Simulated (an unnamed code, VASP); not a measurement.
# Si3Sn in VASP and in the unnamed code

Contents of INCAR:

```
PREC = Accurate ; ENCUT = 500
EDIFF = 1E-7 ; ISMEAR = 0
SIGMA = 0.1 ; LREAL = False
LASPH = True ; NELM = 120
ALGO = Normal ; ISIF = 3
LWAVE = False ; LCHARG = False
GGA = PE ; IBRION = 2
NSW = 90 ; EDIFFG = -0.04
GGA_COMPAT = False ; NELMIN = 4
```

KPOINTS

```
Automatic mesh
0
Gamma
  4 4 4
```

Contents of POSCAR:

```
Si3Sn
1.0
    0.0000000000      3.3042384900      3.3042384900
    3.3042384900      0.0000000000      3.3042384900
    3.3042384900      3.3042384900      0.0000000000
Si Sn
3 1
Direct
    0.0000000000      0.0000000000      0.0000000000
    0.2500000000      0.2500000000      0.2500000000
    0.7500000000      0.7500000000      0.7500000000
    0.5000000000      0.5000000000      0.5000000000
```

Input for the unnamed code:

```yaml
crystal:
  lattice:
    - [0.0, 3.30423849, 3.30423849]
    - [3.30423849, 0.0, 3.30423849]
    - [3.30423849, 3.30423849, 0.0]
  atoms:
    - { symbol: Si, position: [0.0, 0.0, 0.0] }
    - { symbol: Si, position: [0.25, 0.25, 0.25] }
    - { symbol: Si, position: [0.75, 0.75, 0.75] }
    - { symbol: Sn, position: [0.5, 0.5, 0.5] }
basis:
  ecutwfc: 420
kpoints:
  mp_grid: { grid: [4, 4, 4] }
hamiltonian:
  xc: pbe
scf:
  occupations: { method: gaussian, width: 0.1 }
  lower_state_search: "off"
output:
  forces: true
  stress: true
  eigenvalues: true
relax:
  adjacent_minimum: "off"
  f_tol: 0.04
  max_steps: 70
  cell: { stress_tol: 0.4 }
```

Alike in both runs: task relaxation of cell and atoms; functional PBE; k mesh 4 × 4 × 4; occupations gaussian, width 0.1 eV; no spin polarisation.

```csv
,VASP,unnamed code
version,VASP 6.6.1,unnamed code
potentials or method,"VASP PAW PBE potentials, release 64 (Si, Sn_d)","scalar-relativistic, plane waves, PAW"
plane-wave cutoff (eV),500,420
valence electrons in the cell,26,26
```

|  | VASP | unnamed code | unnamed code less VASP |
| --- | --- | --- | --- |
| gap on the k mesh at the Fermi level, each at its own relaxed structure (eV) | none | none | - |
| relaxed volume (Å³/atom) | 18.25 | 18.36 | +0.104 |
| relaxed length of the cell vector where the two differ most in proportion (Å) | 4.691 | 4.700 | +0.0089 |

A gap of «none» marks a metal or a gap that the smearing closes.

The k mesh is coarse, so the values compare programs but aren't converged. Noted on VASP's run: the highest band isn't always empty, so the run may have too few bands.

Time and hardware:

- unnamed code: 10 s of wall time on 1 thread of an Intel Xeon at 2.5 GHz (Skylake/Cascade Lake), started by `dft run input.yaml --threads 1 --pin off --max-ram 2560MiB --backend cpu --events-out ev --progress --plain --runs-dir out`.

Each run was timed once on a shared host, so it is rough. The unnamed code's time covers its whole relaxation, of 4 steps. The unnamed code was a development build.

Checking the settings:

The output of the VASP run above holds a warning:

```
Your highest band is occupied at some k-points! Unless you are
performing a calculation for an insulator or semiconductor, without
unoccupied bands, you have included TOO FEW BANDS!! Please increase
the parameter NBANDS in file INCAR to ensure that the highest band
is unoccupied at all k-points. It is always recommended to include
a few unoccupied bands to accelerate the convergence of
molecular-dynamics runs (even for insulators or semiconductors),
since the presence of unoccupied bands improves wavefunction
prediction and helps to suppress 'band-crossings'.
```

With 17 bands the highest one wasn't always empty. A run without an empty band can't tell whether further states should be occupied, and if they should, its results are off.

So the calculation was run again with this line in the INCAR, and nothing else changed:

```
NBANDS = 24
```

The warning no longer appears.

|  | first run | second run |
| --- | --- | --- |
| relaxed volume per atom (Å³) | 18.25 | 18.35 |
| relaxed length of the first cell vector (Å) | 4.691 | 4.699 |

The relaxed cell differs a little between the runs, which may also reflect where each relaxation stopped.

Both runs used VASP 6.6.1, the later one in a build with local bug fixes that don't change this comparison.
